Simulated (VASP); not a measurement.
# How much does the functional matter? GW0, energies updated in G, compounds in the rock-salt structure

VASP 6.6.1; each system has one starting cell and one k mesh. ENCUT: 300 to 500 eV. GW scheme: evGW0; Iterations: 4; Empty bands, in units of the plane waves under the response cutoff: 1.

LDA runs on LDA potentials, the others on PBE ones.

Quasiparticle gap on the mesh (eV):

| System | k mesh | LDA | PBE | PBEsol | HSE06 | PBE0 | r2SCAN |
|---|---|---|---|---|---|---|---|
| NaH | 4 × 4 × 4 | 6.47 | 6.65 | 6.58 | 7.13 | 7.39 | 6.94 |
| GaN | 4 × 4 × 4 | 1.52 | 1.49 | 1.58 | 1.99 | 2.15 | 1.70 |
| MgO | 4 × 4 × 4 | 8.02 | 8.01 | 8.04 | 8.62 | 8.83 | 8.38 |
| KCl | 4 × 4 × 4 | 8.29 | 8.42 | 8.39 | 8.80 | 8.96 | 8.67 |
| BaTe | 3 × 3 × 3 | 2.73 | 2.79 | 2.75 | 3.03 | 3.26 | 2.95 |
| KI | 3 × 3 × 3 | 6.28 | 6.43 | 6.36 | 6.73 | 6.95 | ? |

What does r2SCAN give for KI?

Answer: 6.68.

Gap of the starting point on the mesh (eV):

| System | k mesh | LDA | PBE | PBEsol | HSE06 | PBE0 | r2SCAN |
|---|---|---|---|---|---|---|---|
| NaH | 4 × 4 × 4 | 3.36 | 3.71 | 3.55 | 4.79 | 5.52 | 4.13 |
| GaN | 4 × 4 × 4 | 0.30 | 0.48 | 0.40 | 1.84 | 2.59 | 1.01 |
| MgO | 4 × 4 × 4 | 4.78 | 4.84 | 4.75 | 6.62 | 7.39 | 5.73 |
| KCl | 4 × 4 × 4 | 4.75 | 5.19 | 5.03 | 6.52 | 7.26 | 5.84 |
| BaTe | 3 × 3 × 3 | 1.53 | 1.66 | 1.57 | 2.41 | 3.11 | 2.03 |
| KI | 3 × 3 × 3 | 3.60 | 3.96 | 3.81 | 4.97 | 5.68 | 4.60 |

LDA below PBE for every system; PBEsol below PBE for every system; HSE06 above PBE for every system; PBE0 above PBE for every system; r2SCAN above PBE for every system.

Limits: The gaps are those between levels on the mesh, so band edges that lie off it aren't seen; not each of these compounds or elements is stable in this structure; spin-orbit coupling is left out, which matters most with heavy elements; with meshes this small the screening of crystals with small gaps comes out far too strong, so their corrections aren't converged.

## Input for KI under LDA

INCAR.step1:
```
SYSTEM = KI
ALGO     = Normal         ! electronic algorithm
EDIFF    = 1E-8           ! SCF threshold, eV
ENCUT    = 300            ! plane-wave cutoff, eV
GGA      = CA             ! functional
ISMEAR   = 0              ! smearing method
KPAR     = 4            
LASPH    = .TRUE.         ! aspherical terms in the spheres
LCHARG   = .FALSE.        ! write CHGCAR
LREAL    = .FALSE.        ! projectors in reciprocal space
LWAVE    = .TRUE.         ! write WAVECAR
NELM     = 150            ! most SCF steps
PREC     = Accurate       ! precision mode
SIGMA    = 0.05           ! smearing width, eV
```

INCAR.step2, as INCAR.step1 but for:
```
- ALGO = Normal
- NELM = 150
+ ALGO = Exact
+ ISTART = 1
+ LOPTICS = .TRUE.
+ NBANDS = 208
+ NELM = 1
```

INCAR.step3, as INCAR.step2 but for:
```
- ALGO = Exact
- EDIFF = 1E-8
- LOPTICS = .TRUE.
- LWAVE = .TRUE.
- NELM = 1
+ ALGO = EVGW0
+ ENCUTGW = 100
+ LWAVE = .FALSE.
+ NBANDSGW = 16
+ NELMGW = 4
+ NOMEGA = 96
+ OMEGAMAX = 20
+ PRECFOCK = Fast
```

KPOINTS:
```
k-points
0
Gamma
  3 3 3
```

POSCAR:
```
KI
1.0
    0.0000000000      3.5327750000      3.5327750000
    3.5327750000      0.0000000000      3.5327750000
    3.5327750000      3.5327750000      0.0000000000
I K
1 1
Direct
    0.5000000000      0.5000000000      0.5000000000
    0.0000000000      0.0000000000      0.0000000000
```

Commands (each step's output is kept before the next begins):
```
cat potpaw_LDA.64/I_GW/POTCAR potpaw_LDA.64/K_sv_GW/POTCAR > POTCAR
cp INCAR.step1 INCAR
mpirun -np 4 vasp_std > vasp.out
cp INCAR.step2 INCAR
mpirun -np 4 vasp_std > vasp.out
cp INCAR.step3 INCAR
mpirun -np 4 vasp_std > vasp.out
```

Time and hardware: 36 timed runs behind this (inputs of 2 atoms) took 32 s to 4.5 min of wall time each (median 1.7 min), on 4 MPI ranks of various AMD EPYC and Intel Xeon processors. The hosts were shared, so the times are rough.

Follow-up:

The output of some of the VASP runs behind these results holds a warning:

```
Automatic setting of frequency mesh for GW failed. Frequency mesh
properly not suitable for determining QP energies. Consider
increasing number of kpoints.
```

The frequency grid is too coarse. The warning speaks of k-points, but it appears when OMEGAMAX/NOMEGA is more than about half the Kohn–Sham gap, and a denser frequency grid ends it on the same k mesh.

Each run in the table below was done again with the change shown and all else as before, and then once more to test whether that is enough. The warning no longer appears. No other runs are compared here.

| run | change | quantity | first run | second run | third run |
| --- | --- | --- | --- | --- | --- |
| GaN, PBEsol, 4×4×4 mesh | NOMEGA 48 → 176, OMEGAMAX default → 30, then NOMEGA 272 | quasiparticle gap (eV) | 1.58 | 1.55 | 1.53 |
| GaN, PBE, 4×4×4 mesh | NOMEGA 48 → 144, OMEGAMAX default → 30, then NOMEGA 240 | quasiparticle gap (eV) | 1.49 | 1.46 | 1.44 |
| GaN, LDA, 4×4×4 mesh | NOMEGA 48 → 224, OMEGAMAX default → 30, then NOMEGA 336 | quasiparticle gap (eV) | 1.52 | 1.49 | 1.48 |

The first change moves the values by up to 0.03 eV, and the next by up to 0.02 eV, which is a guide to the uncertainty that this setting still leaves. The k mesh, the bands and the response cutoff are unchanged, so this says nothing about their convergence.

All runs used VASP 6.6.1, the later ones in a build with local bug fixes that don't change this comparison. The second runs took 177 s to 257 s each on one core of an Intel Xeon, on a shared host.
